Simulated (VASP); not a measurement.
# Cu2O (Pn-3m): band edges, masses and strain, part 3 of 8

Aim: the gap of Cu2O, the masses at its band edges and their response to strain. The start is a cell from a database of measured crystal structures.

VASP 6.6.1, plane waves and PAW; the level of theory is named at each step.

So far, least gap on mesh and path (eV): step 3 (bands on a dense mesh) 0.491.

The database entry behind the starting cell differs from later determinations by our own check (0.1 to 0.3 % short, probably kX units), so it need not match the best structure at ambient conditions.

## 5. Dielectric tensor, Born charges and zone-centre modes

Level of this step: PBEsol; plane waves and PAW (Cu, O) (VASP).

Perturbation theory gives the screening, the Born charges and the zone-centre modes; it wants a tight threshold.

INCAR reads:

```
SYSTEM = Cu2O
PREC = Accurate
ENCUT = 520
EDIFF = 1E-08
NELM = 100
ISMEAR = 0
SIGMA = 0.02
LREAL = .FALSE.
ALGO = Normal
GGA = PS
NBANDS = 34
LORBIT = 11
LWAVE = .FALSE.
LCHARG = .FALSE.
KPAR = 4
IBRION = 8
LEPSILON = .TRUE.
```

POSCAR reads:

```
Cu2O
1.0
    4.2600000000      0.0000000000      0.0000000000
    0.0000000000      4.2600000000      0.0000000000
    0.0000000000      0.0000000000      4.2600000000
Cu O
4 2
Direct
    0.2500000000      0.2500000000      0.2500000000
    0.2500000000      0.7500000000      0.7500000000
    0.7500000000      0.7500000000      0.2500000000
    0.7500000000      0.2500000000      0.7500000000
    0.0000000000      0.0000000000      0.0000000000
    0.5000000000      0.5000000000      0.5000000000
```

KPOINTS reads:

```
Automatic mesh
0
Gamma
6 6 6
0 0 0
```

Potentials, in the order of the species: Cu and O (PBE family, release 64).

Launch:

```bash
> mpirun -np 4 vasp_std
```

Log:

```text
[... set-up lines as in an earlier step ...]
 entering main loop
       N       E                     dE             d eps       ncg     rms          rms(c)
[... 17 cycles as in an earlier step ...]
   1 F= -.29931551E+02 E0= -.29931551E+02  d E =-.804049E-11
 Linear response reoptimize wavefunctions to high precision
DAV:   1    -0.299315508563E+02   -0.15260E-07   -0.18053E-09   784   0.573E-04
DAV:   2    -0.299315508565E+02   -0.24465E-09   -0.11923E-09   752   0.333E-04
DAV:   3    -0.299315508565E+02    0.18190E-11   -0.39766E-10   746   0.207E-04
 Linear response G [H, r] |phi>, progress :
  Direction:   1
       N       E                     dE             d eps       ncg     rms
RMM:   1    -0.159818697158E+03   -0.15982E+03   -0.42323E+02  2023   0.381E+02
RMM:   2    -0.153784085667E+03    0.60346E+01   -0.25161E+01  1720   0.809E+01
RMM:   3    -0.158156950401E+03   -0.43729E+01   -0.19652E+01  2100   0.301E+01
RMM:   4    -0.158635052072E+03   -0.47810E+00   -0.14799E+00  2061   0.608E+00
RMM:   5    -0.158672846596E+03   -0.37795E-01   -0.16933E-01  2169   0.173E+00
RMM:   6    -0.158676945051E+03   -0.40985E-02   -0.22427E-02  2240   0.488E-01
RMM:   7    -0.158677817503E+03   -0.87245E-03   -0.35077E-03  2182   0.164E-01
RMM:   8    -0.158677922383E+03   -0.10488E-03   -0.60778E-04  2192   0.644E-02
RMM:   9    -0.158677944951E+03   -0.22568E-04   -0.17477E-04  2140   0.303E-02
RMM:  10    -0.158677947776E+03   -0.28255E-05   -0.96263E-05  2084   0.196E-02
RMM:  11    -0.158677949825E+03   -0.20490E-05   -0.99656E-05  1905   0.155E-02
RMM:  12    -0.158677950344E+03   -0.51810E-06   -0.10094E-04  1722   0.156E-02
RMM:  13    -0.158677950879E+03   -0.53544E-06   -0.10558E-04  1616   0.153E-02
RMM:  14    -0.158677950768E+03    0.11118E-06   -0.10423E-04  1618   0.155E-02
 Linear response G [H, r] |phi>, progress :
  Direction:   2
       N       E                     dE             d eps       ncg     rms
RMM:   1    -0.159128881485E+03   -0.15913E+03   -0.41557E+02  2063   0.380E+02
RMM:   2    -0.156357749935E+03    0.27711E+01   -0.25839E+01  1707   0.781E+01
RMM:   3    -0.160411204824E+03   -0.40535E+01   -0.19382E+01  2112   0.299E+01
RMM:   4    -0.160908512129E+03   -0.49731E+00   -0.14188E+00  2082   0.609E+00
RMM:   5    -0.160945385703E+03   -0.36874E-01   -0.16480E-01  2174   0.179E+00
RMM:   6    -0.160949493088E+03   -0.41074E-02   -0.22218E-02  2239   0.502E-01
RMM:   7    -0.160950491405E+03   -0.99832E-03   -0.44427E-03  2190   0.172E-01
RMM:   8    -0.160950634848E+03   -0.14344E-03   -0.14971E-03  2215   0.678E-02
RMM:   9    -0.160950625571E+03    0.92765E-05   -0.60669E-04  2145   0.320E-02
RMM:  10    -0.160950667340E+03   -0.41769E-04   -0.89556E-04  2116   0.199E-02
RMM:  11    -0.160950643767E+03    0.23573E-04   -0.63654E-04  1960   0.158E-02
RMM:  12    -0.160950664632E+03   -0.20865E-04   -0.84018E-04  1841   0.146E-02
RMM:  13    -0.160950661954E+03    0.26786E-05   -0.81229E-04  1654   0.148E-02
RMM:  14    -0.160950662282E+03   -0.32817E-06   -0.81530E-04  1662   0.148E-02
 Linear response G [H, r] |phi>, progress :
  Direction:   3
       N       E                     dE             d eps       ncg     rms
RMM:   1    -0.158301006409E+03   -0.15830E+03   -0.42828E+02  2039   0.374E+02
RMM:   2    -0.157881608347E+03    0.41940E+00   -0.29057E+01  1704   0.775E+01
RMM:   3    -0.161488714861E+03   -0.36071E+01   -0.16439E+01  2086   0.276E+01
RMM:   4    -0.161956928435E+03   -0.46821E+00   -0.12987E+00  2063   0.574E+00
RMM:   5    -0.161987969456E+03   -0.31041E-01   -0.15864E-01  2169   0.163E+00
RMM:   6    -0.161991434061E+03   -0.34646E-02   -0.16239E-02  2212   0.440E-01
RMM:   7    -0.161992087314E+03   -0.65325E-03   -0.29860E-03  2183   0.143E-01
RMM:   8    -0.161992143818E+03   -0.56504E-04    0.35835E-04  2163   0.555E-02
RMM:   9    -0.161992220963E+03   -0.77145E-04    0.64155E-05  2118   0.255E-02
RMM:  10    -0.161992169397E+03    0.51567E-04    0.65169E-04  2040   0.165E-02
RMM:  11    -0.161992172057E+03   -0.26607E-05    0.63658E-04  1901   0.142E-02
RMM:  12    -0.161992180321E+03   -0.82636E-05    0.55571E-04  1766   0.136E-02
RMM:  13    -0.161992178185E+03    0.21365E-05    0.57768E-04  1646   0.139E-02
RMM:  14    -0.161992178996E+03   -0.81176E-06    0.56969E-04  1626   0.138E-02
 Linear response to external field (no local field effect), progress :
  Direction:   1
       N       E                     dE             d eps       ncg     rms          rms(c)
RMM:   1    -0.801567398204E+00   -0.80157E+00   -0.36018E+00  1577   0.313E+01
RMM:   2    -0.143223413846E+01   -0.63067E+00    0.90295E-01  1727   0.651E+00
RMM:   3    -0.153316804247E+01   -0.10093E+00    0.26959E-01  1901   0.317E+00
RMM:   4    -0.156904182302E+01   -0.35874E-01    0.21514E-02  2026   0.125E+00
RMM:   5    -0.157433508479E+01   -0.52933E-02   -0.16820E-03  2113   0.559E-01
RMM:   6    -0.157547662903E+01   -0.11415E-02   -0.11653E-03  2134   0.197E-01
RMM:   7    -0.157563003226E+01   -0.15340E-03   -0.23053E-04  2046   0.585E-02
RMM:   8    -0.157564028732E+01   -0.10255E-04   -0.23934E-05  1963   0.174E-02
RMM:   9    -0.157564103573E+01   -0.74841E-06   -0.24153E-06  1866   0.513E-03
RMM:  10    -0.157564116339E+01   -0.12766E-06   -0.10791E-06  1807   0.212E-03
RMM:  11    -0.157564116651E+01   -0.31262E-08   -0.87359E-07  1572   0.140E-03
RMM:  12    -0.157564118369E+01   -0.17179E-07   -0.10164E-06  1406   0.111E-03
RMM:  13    -0.157564118827E+01   -0.45818E-08   -0.10526E-06  1238   0.115E-03
RMM:  14    -0.157564118904E+01   -0.76840E-09   -0.10568E-06  1205   0.118E-03
RMM:  15    -0.157564119035E+01   -0.13109E-08   -0.10693E-06  1152   0.119E-03
 change of polarisation eV/A/(eV/A) component  1 :     3.151    -0.463    -0.174
 dielectric tensor                  component  1 :     8.376    -1.085    -0.407
 Linear response to external field (no local field effect), progress :
  Direction:   2
       N       E                     dE             d eps       ncg     rms          rms(c)
RMM:   1    -0.911090903136E+00   -0.91109E+00   -0.40386E+00  1582   0.336E+01
RMM:   2    -0.177080992214E+01   -0.85972E+00    0.15963E+00  1688   0.744E+00
RMM:   3    -0.193419890224E+01   -0.16339E+00    0.43145E-01  1849   0.366E+00
RMM:   4    -0.198527397885E+01   -0.51075E-01    0.49658E-02  1978   0.147E+00
RMM:   5    -0.199396838289E+01   -0.86944E-02   -0.21967E-03  2105   0.669E-01
RMM:   6    -0.199540197519E+01   -0.14336E-02   -0.19046E-03  2094   0.235E-01
RMM:   7    -0.199556105083E+01   -0.15908E-03   -0.22996E-04  2073   0.702E-02
RMM:   8    -0.199557694077E+01   -0.15890E-04   -0.25219E-05  1974   0.212E-02
[...]
RMM:  10    -0.198308846168E+01    0.14750E-03   -0.10475E-06  4365   0.906E-03    0.808E-04
RMM:  11    -0.198310659507E+01   -0.18133E-04    0.11994E-06  4432   0.277E-03    0.449E-04
RMM:  12    -0.198311684489E+01   -0.10250E-04    0.11732E-06  4229   0.155E-03    0.791E-05
RMM:  13    -0.198312015158E+01   -0.33067E-05    0.14553E-06  4460   0.109E-03    0.433E-05
RMM:  14    -0.198312192414E+01   -0.17726E-05    0.14723E-06  4273   0.106E-03    0.815E-06
 change of polarisation eV/A/(eV/A) component  1 :     3.832    -0.333    -0.209
 dielectric tensor                  component  1 :     9.969    -0.780    -0.488
 Linear response to external field, progress :
  Direction:   2
       N       E                     dE             d eps       ncg     rms          rms(c)
RMM:   1    -0.908113001328E+00   -0.90811E+00   -0.40478E+00  3069   0.329E+01
RMM:   2    -0.176851828007E+01   -0.86041E+00    0.16062E+00  3393   0.716E+00    0.151E+00
RMM:   3    -0.188941380549E+01   -0.12090E+00    0.41421E-01  3459   0.366E+00    0.863E-01
RMM:   4    -0.197475425286E+01   -0.85340E-01   -0.37950E-02  3891   0.223E+00    0.106E-01
RMM:   5    -0.197816820569E+01   -0.34140E-02    0.70728E-04  3901   0.892E-01    0.739E-02
RMM:   6    -0.198075510612E+01   -0.25869E-02   -0.94242E-04  3699   0.408E-01    0.375E-02
RMM:   7    -0.198279606812E+01   -0.20410E-02   -0.30495E-04  3675   0.204E-01    0.844E-03
RMM:   8    -0.198298879217E+01   -0.19272E-03   -0.21905E-04  4393   0.877E-02    0.543E-03
RMM:   9    -0.198323420250E+01   -0.24541E-03   -0.20891E-05  4326   0.216E-02    0.282E-03
RMM:  10    -0.198308801130E+01    0.14619E-03   -0.34036E-06  4375   0.895E-03    0.824E-04
RMM:  11    -0.198310715004E+01   -0.19139E-04   -0.23541E-06  4431   0.273E-03    0.434E-04
RMM:  12    -0.198311679922E+01   -0.96492E-05   -0.23950E-06  4190   0.151E-03    0.814E-05
RMM:  13    -0.198312039958E+01   -0.36004E-05   -0.25272E-06  4480   0.110E-03    0.416E-05
RMM:  14    -0.198312186972E+01   -0.14701E-05   -0.25744E-06  4176   0.105E-03    0.846E-06
 change of polarisation eV/A/(eV/A) component  2 :    -0.333     3.832    -0.209
 dielectric tensor                  component  2 :    -0.779     9.969    -0.489
 Linear response to external field, progress :
  Direction:   3
       N       E                     dE             d eps       ncg     rms          rms(c)
RMM:   1    -0.906293464687E+00   -0.90629E+00   -0.40296E+00  3066   0.329E+01
RMM:   2    -0.176850096325E+01   -0.86221E+00    0.16063E+00  3382   0.716E+00    0.151E+00
RMM:   3    -0.188946234864E+01   -0.12096E+00    0.41391E-01  3459   0.366E+00    0.863E-01
RMM:   4    -0.197469609674E+01   -0.85234E-01   -0.37317E-02  3892   0.223E+00    0.105E-01
RMM:   5    -0.197815205127E+01   -0.34560E-02    0.74399E-04  3905   0.896E-01    0.737E-02
RMM:   6    -0.198075813542E+01   -0.26061E-02   -0.10900E-03  3695   0.410E-01    0.377E-02
RMM:   7    -0.198277523923E+01   -0.20171E-02   -0.30567E-04  3684   0.204E-01    0.877E-03
RMM:   8    -0.198298764931E+01   -0.21241E-03   -0.20634E-04  4390   0.875E-02    0.561E-03
RMM:   9    -0.198323107702E+01   -0.24343E-03   -0.17071E-05  4339   0.215E-02    0.269E-03
RMM:  10    -0.198308830236E+01    0.14277E-03   -0.90046E-07  4367   0.878E-03    0.803E-04
RMM:  11    -0.198310767305E+01   -0.19371E-04    0.12191E-06  4440   0.270E-03    0.417E-04
RMM:  12    -0.198311734695E+01   -0.96739E-05    0.12341E-06  4164   0.150E-03    0.740E-05
RMM:  13    -0.198312040979E+01   -0.30628E-05    0.14945E-06  4479   0.109E-03    0.403E-05
RMM:  14    -0.198312194280E+01   -0.15330E-05    0.15095E-06  4135   0.104E-03    0.789E-06
 change of polarisation eV/A/(eV/A) component  3 :    -0.219    -0.323     3.832
 dielectric tensor                  component  3 :    -0.513    -0.755     9.969
 Linear response DOF=           2
 Linear response progress:
  Degree of freedom:   1/  2
       N       E                     dE             d eps       ncg     rms          rms(c)
RMM:   1    -0.248626737421E+00   -0.24863E+00   -0.29802E-01  7168   0.655E+00
RMM:   2    -0.243133768303E+00    0.54930E-02   -0.11465E-02  5876   0.128E+00    0.156E-01
RMM:   3    -0.243608573624E+00   -0.47481E-03   -0.31561E-03  6960   0.354E-01    0.980E-02
RMM:   4    -0.243867008759E+00   -0.25844E-03   -0.39678E-04  6943   0.133E-01    0.135E-02
RMM:   5    -0.243841015893E+00    0.25993E-04   -0.15764E-08  7113   0.289E-02    0.668E-03
RMM:   6    -0.243847202567E+00   -0.61867E-05   -0.93961E-06  6154   0.967E-03    0.401E-03
RMM:   7    -0.243849749496E+00   -0.25469E-05   -0.20382E-06  5967   0.110E-02    0.250E-03
RMM:   8    -0.243849657135E+00    0.92361E-07   -0.85637E-07  5961   0.679E-03    0.402E-04
RMM:   9    -0.243845711969E+00    0.39452E-05   -0.11368E-06  7403   0.251E-03    0.257E-04
RMM:  10    -0.243844595164E+00    0.11168E-05   -0.43224E-07  7405   0.763E-04    0.162E-04
RMM:  11    -0.243843935554E+00    0.65961E-06   -0.28477E-07  6642   0.504E-04    0.858E-05
RMM:  12    -0.243843886069E+00    0.49485E-07   -0.89134E-07  6794   0.476E-04    0.573E-05
RMM:  13    -0.243843711570E+00    0.17450E-06   -0.65955E-07  7449   0.423E-04    0.236E-05
RMM:  14    -0.243843537252E+00    0.17432E-06   -0.25314E-07  8366   0.401E-04    0.740E-06
RMM:  15    -0.243843557293E+00   -0.20041E-07   -0.65181E-07  8505   0.368E-04    0.616E-06
RMM:  16    -0.243843544845E+00    0.12448E-07   -0.72625E-07  8883   0.360E-04    0.263E-06
RMM:  17    -0.243843533019E+00    0.11827E-07   -0.64391E-07  9086   0.359E-04    0.669E-07
RMM:  18    -0.243843524415E+00    0.86032E-08   -0.62914E-07  6980   0.356E-04    0.145E-07
RMM:  19    -0.243843523580E+00    0.83529E-09   -0.62932E-07  6312   0.356E-04    0.117E-07
RMM:  20    -0.243843524916E+00   -0.13361E-08   -0.63639E-07  5565   0.356E-04    0.510E-08
 first order change of Fermi-energy  -0.12523E-03
 force on displaced ion       1 direction 1 :  -9.489  -7.790  -7.790
 Born effective charge ion    1 direction 1 :   0.851   0.401   0.401
 Linear response progress:
  Degree of freedom:   2/  2
       N       E                     dE             d eps       ncg     rms          rms(c)
RMM:   1    -0.372870640941E+00   -0.37287E+00    0.44037E-01  7563   0.479E+00
RMM:   2    -0.361975820929E+00    0.10895E-01   -0.22566E-02  4050   0.177E+00    0.141E-01
RMM:   3    -0.364009979368E+00   -0.20342E-02   -0.88123E-03  4907   0.595E-01    0.748E-02
RMM:   4    -0.364461927541E+00   -0.45195E-03   -0.99730E-04  4378   0.329E-01    0.815E-02
RMM:   5    -0.365121525979E+00   -0.65960E-03   -0.36337E-04  4357   0.186E-01    0.164E-02
RMM:   6    -0.365189309444E+00   -0.67783E-04   -0.19697E-04  5706   0.694E-02    0.806E-03
RMM:   7    -0.365157230053E+00    0.32079E-04   -0.43794E-06  5262   0.157E-02    0.690E-03
RMM:   8    -0.365140915394E+00    0.16315E-04   -0.12121E-06  5519   0.835E-03    0.163E-03
RMM:   9    -0.365122343581E+00    0.18572E-04   -0.24499E-07  5622   0.386E-03    0.555E-04
RMM:  10    -0.365117140088E+00    0.52035E-05   -0.66979E-08  5674   0.166E-03    0.334E-04
RMM:  11    -0.365116626970E+00    0.51312E-06   -0.27604E-07  4951   0.798E-04    0.114E-04
RMM:  12    -0.365116319224E+00    0.30775E-06    0.15949E-07  5489   0.586E-04    0.452E-05
RMM:  13    -0.365116278028E+00    0.41196E-07   -0.31060E-07  5986   0.518E-04    0.255E-05
RMM:  14    -0.365116226122E+00    0.51905E-07   -0.21309E-07  5640   0.459E-04    0.154E-05
RMM:  15    -0.365116096587E+00    0.12954E-06   -0.28919E-07  6419   0.471E-04    0.250E-06
RMM:  16    -0.365116058447E+00    0.38140E-07   -0.28627E-07  6687   0.454E-04    0.230E-06
RMM:  17    -0.365116090417E+00   -0.31969E-07   -0.30001E-07  6724   0.449E-04    0.451E-07
RMM:  18    -0.365116091042E+00   -0.62494E-09   -0.30231E-07  6084   0.448E-04    0.176E-07
RMM:  19    -0.365116090938E+00    0.10390E-09   -0.30517E-07  5170   0.447E-04    0.430E-08
 first order change of Fermi-energy  -0.16583E+00
 force on displaced ion       5 direction 1 : -17.033  -0.000   0.000
 Born effective charge ion    5 direction 1 :  -1.717   0.000   0.000
 Born effective charges drift removed
 Linear response finished
```

Elapsed: 3.1 min, on 4 MPI ranks of AMD EPYC 9R45, shared host; peak memory 1.9 GiB.

## A fault in the set-up: LASPH was left off and too coarse a k mesh for the dielectric tensor

The input of the phonon run in step 5 doesn't set LASPH, which is off by default. Inside the PAW spheres, exchange and correlation then miss part of what the density's non-spherical shape contributes. That usually matters most for d and f shells, such as those of Cu, and VASP doesn't warn of it.

The dielectric tensor of the same run comes from a 6×6×6 mesh. It converges far more slowly with the k mesh than the energy does, because the transitions with the least energy weigh most and often lie in a small part of the zone. VASP doesn't warn of that, so only denser meshes can show it.

The rerun turns LASPH on and has a denser mesh (without the modes, to save time). Changes to INCAR:

```diff
-IBRION = 8
+LASPH = .TRUE.
```

KPOINTS:

```
Automatic mesh
0
Gamma
18 18 18
0 0 0
```

VASP rounds the bands to 36 for these ranks. Before and after:

| run | LASPH | k mesh | ε∞ xx | wall time |
| --- | --- | --- | --- | --- |
| first run | off | 6×6×6 | 9.969 | 3.1 min |
| the same again | off | 6×6×6 | 9.969 | 87 s |
| test | on | 9×9×9 | 9.402 | 1.8 min |
| test | on | 12×12×12 | 9.286 | 3.6 min |
| rerun | on | 18×18×18 | 9.247 | 8.7 min |

The last two rows agree within 0.039 in ε∞, so these results are converged in these settings to about that. The first run was on 4 MPI ranks of AMD EPYC 9R45 (Zen 5), shared host. The new runs used another build of VASP 6.6.1, on 16 MPI ranks of AMD EPYC (Zen 4) in a virtual machine, shared host.

ε∞ xx goes from 9.969 to 9.247 (-7.2 %). These values supersede the first ones. Other numbers and conclusions above still rest on the first settings, and may be off too.

[end of part 3 of 8]

[Lines on the potential files, build, host, timing and source positions are cut from VASP's logs without a mark.]

[Logs are printed without paths, hosts, clocks, repeated set-up lines and the standing remarks that a program may print on its own settings, such as how far it seeks lower states.]

[Hosts, paths, dates, database ids (printed as entryN), source tags and the programs' standing remarks are cut or masked in the printed files.]

[In band tables of VASP the shares of atoms and orbitals are scaled to a sum of 1 inside the atoms' spheres.]

[Gaps and slopes under strain along one axis are those of the sampled path and mesh points; where strain splits equal valleys, another of them can be the edge.]
